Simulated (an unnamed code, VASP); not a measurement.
P in VASP and in the unnamed code

Contents of INCAR:

```
PREC     = Accurate       # precision mode
ENCUT    = 600            # plane-wave cutoff, eV
EDIFF    = 1E-6           # SCF threshold, eV
ISMEAR   = -1             # smearing method
SIGMA    = 0.1            # smearing width, eV
LREAL    = False          # projectors in reciprocal space
LASPH    = True           # aspherical terms in the spheres
NELM     = 100            # most SCF steps
ALGO     = Normal         # electronic algorithm
ISIF     = 3              # what is computed and relaxed
LWAVE    = False          # write WAVECAR
LCHARG   = False          # write CHGCAR
GGA      = RP             # functional
IBRION   = 2              # ionic algorithm
NSW      = 80             # ionic steps
EDIFFG   = -0.01          # ionic threshold
```

Contents of KPOINTS:

```
regular mesh
0
Gamma
  13 13 4
```

Contents of POSCAR:

```
P
1.0
    2.7818573800      0.0000000000      0.0000000000
   -1.3909286900      2.4091591608      0.0000000000
    0.0000000000      0.0000000000      9.0855462031
P
4
Direct
    0.0000000000      0.0000000000      0.0000000000
    0.0000000000      0.0000000000      0.5000000000
    0.3333333333      0.6666666667      0.2500000000
    0.6666666667      0.3333333333      0.7500000000
```

Input for the unnamed code:

```yaml
crystal:
  lattice:
    - [2.78185738, 0.0, 0.0]
    - [-1.39092869, 2.4091591608, 0.0]
    - [0.0, 0.0, 9.0855462031]
  atoms:
    - { symbol: P, position: [0.0, 0.0, 0.0] }
    - { symbol: P, position: [0.0, 0.0, 0.5] }
    - { symbol: P, position: [0.3333333333, 0.6666666667, 0.25] }
    - { symbol: P, position: [0.6666666667, 0.3333333333, 0.75] }
hamiltonian:
  xc: rpbe
  pseudopotentials:
    kind: paw
    paw:
      P: "pseudopotentials/P.paw"
basis:
  ecutwfc: 420
  fft_grid_basis: typed
kpoints:
  mp_grid: { grid: [13, 13, 4], shift: [0, 0, 0] }
magnetization:
  spin_polarized: false
scf:
  occupations: { method: fermi_dirac, width: 0.1 }
relax:
  max_steps: 60
  f_tol: 0.01
  cell: {}
output:
  write_density: true
  write_potential: true
  elf: true
  volumetric_format: npy
```

Alike in both runs: task relaxation of cell and atoms; functional RPBE; k mesh 13 × 13 × 4; occupations fermi-dirac, width 0.1 eV; no spin polarisation.

|  | VASP | unnamed code |
| --- | --- | --- |
| version | VASP 6.6.1 | unnamed code |
| potentials or method | VASP PAW PBE potentials, release 64 (P), cutoff 600 eV | plane waves (420 eV) with PAW, scalar-relativistic |
| valence electrons in the cell | 20 | 20 |

The unnamed code gave:

| Property | Result |
| --- | --- |
| relaxed volume (Å³/atom) | 14.96 |
| relaxed cell length with the largest relative difference (Å) | 9.917 |

Problem. Estimate VASP's values.

Solution. Relaxed volume (Å³/atom): 14.88; relaxed cell length with the largest relative difference (Å): 9.898.

VASP's potentials were made for PBE, not for RPBE.

Noted on VASP's run: too few bands were computed for a metal, which may touch its energy and stress.

Time and hardware:

- unnamed code: 17 s of wall time on 2 threads of an Intel Xeon Platinum 8259CL (Skylake/Cascade Lake).

Each run was timed once on a shared host, so it is rough. The unnamed code's time covers its whole relaxation, of 9 steps. The unnamed code was a development build. These times show the scale of the cost.

Checking the settings:

The output of the VASP run above holds a warning:

```
Your highest band is occupied at some k-points! Unless you are
performing a calculation for an insulator or semiconductor, without
unoccupied bands, you have included TOO FEW BANDS!! Please increase
the parameter NBANDS in file INCAR to ensure that the highest band
is unoccupied at all k-points. It is always recommended to include
a few unoccupied bands to accelerate the convergence of
molecular-dynamics runs (even for insulators or semiconductors),
since the presence of unoccupied bands improves wavefunction
prediction and helps to suppress 'band-crossings'.
```

With 14 bands the highest one wasn't always empty. A run without an empty band can't tell whether further states should be occupied, and if they should, its results are off.

So the calculation was run again with this line in the INCAR, and nothing else changed:

```
NBANDS = 20
```

The warning no longer appears.

|  | first run | second run |
| --- | --- | --- |
| relaxed volume per atom (Å³) | 14.88 | 14.88 |
| relaxed length of the third cell vector (Å) | 9.898 | 9.898 |

Here the values hardly move, which could only be known by checking.

Both runs used VASP 6.6.1, the later one in a build with local bug fixes.
